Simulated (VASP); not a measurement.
Here is a VASP 6.6.1 calculation.

The input INCAR:

```
SYSTEM = HgTe2
PREC = Accurate
ENCUT = 600
EDIFF = 1E-7
ISMEAR = 0
SIGMA = 0.1
LREAL = .FALSE.
LASPH = .TRUE.
NELM = 100
ALGO = Normal
ISIF = 3
LWAVE = .FALSE.
LCHARG = .FALSE.
GGA = PE
IBRION = 2
NSW = 90
EDIFFG = -0.04
```

File KPOINTS:

```
regular mesh
0
G
  4 4 4
  0 0 0
```

POSCAR

```
HgTe2
1.0
    4.7940002593      0.0000000000      0.0000000000
    0.0000000000      4.7940002593      0.0000000000
    0.0000000000      0.0000000000      7.3146932815
Hg Te
2 4
Direct
    0.0000000000      0.5000000000      0.7000000000
    0.5000000000      0.0000000000      0.3000000000
    0.0000000000      0.0000000000      0.0000000000
    0.5000000000      0.5000000000      0.0000000000
    0.0000000000      0.5000000000      0.2700000000
    0.5000000000      0.0000000000      0.7300000000
```

Potentials or basis: VASP PAW PBE potentials, release 64 (Hg, Te).

The run is started by

```bash
$ cat potpaw_PBE.64/Hg/POTCAR potpaw_PBE.64/Te/POTCAR > POTCAR
$ mpirun -np 1 vasp_std > vasp.out
```

**Question.** Predict the space group after relaxing (to 0.05 Å).

**Answer.** P4/nmm (No. 129).

**Question.** Predict the relaxed cell.

**Answer.** a = 6.147 Å, b = 6.147 Å, c = 6.232 Å, α = 90.00°, β = 90.00°, γ = 90.00°.

**Question.** Predict the relaxed volume.

**Answer.** 39.25 Å³/atom.

Final structure:
```cif
data_structure
_symmetry_space_group_name_H-M 'P 1'
_symmetry_Int_Tables_number 1
_cell_length_a 6.1473
_cell_length_b 6.1473
_cell_length_c 6.2325
_cell_angle_alpha 90.000
_cell_angle_beta 90.000
_cell_angle_gamma 90.000
_cell_volume 235.52
loop_
_atom_site_label
_atom_site_type_symbol
_atom_site_fract_x
_atom_site_fract_y
_atom_site_fract_z
_atom_site_occupancy
Hg1 Hg 0.00000 0.50000 0.53984 1
Hg2 Hg 0.50000 0.00000 0.46016 1
Te1 Te 0.00000 0.00000 0.00000 1
Te2 Te 0.50000 0.50000 0.00000 1
Te3 Te 0.00000 0.50000 0.04217 1
Te4 Te 0.50000 0.00000 0.95783 1
```

Caveat: the volume moved by over 15 % at a fixed basis, so the end points are rough.

Run time: the PBE cell relaxation behind this (6 atoms in its input) took 28 min of wall time on one MPI rank of Intel Xeon 6975P-C (Granite Rapids). The host was shared, so the time is rough.

Checking the settings:

There is a warning in the output of the VASP run above:

```
Your highest band is occupied at some k-points! Unless you are
performing a calculation for an insulator or semiconductor, without
unoccupied bands, you have included TOO FEW BANDS!! Please increase
the parameter NBANDS in file INCAR to ensure that the highest band [...]
```

With 28 bands the highest one wasn't always empty. A run without an empty band can't tell whether further states should be occupied, and if they should, its results are off.

The run was repeated with this line in the INCAR, all else as before:

```
NBANDS = 40
```

The warning no longer appears.

|  | first run | second run |
| --- | --- | --- |
| relaxed volume per atom (Å³) | 39.25 | 39.14 |
| relaxed length of the first cell vector (Å) | 6.147 | 6.147 |
| relaxed length of the third cell vector (Å) | 6.232 | 6.215 |

Here the values hardly move, which could only be known by checking.

Both runs used VASP 6.6.1, the later one in a build with local bug fixes. The second took 77 min on one core of an Intel Xeon 6975P-C, on a shared host.
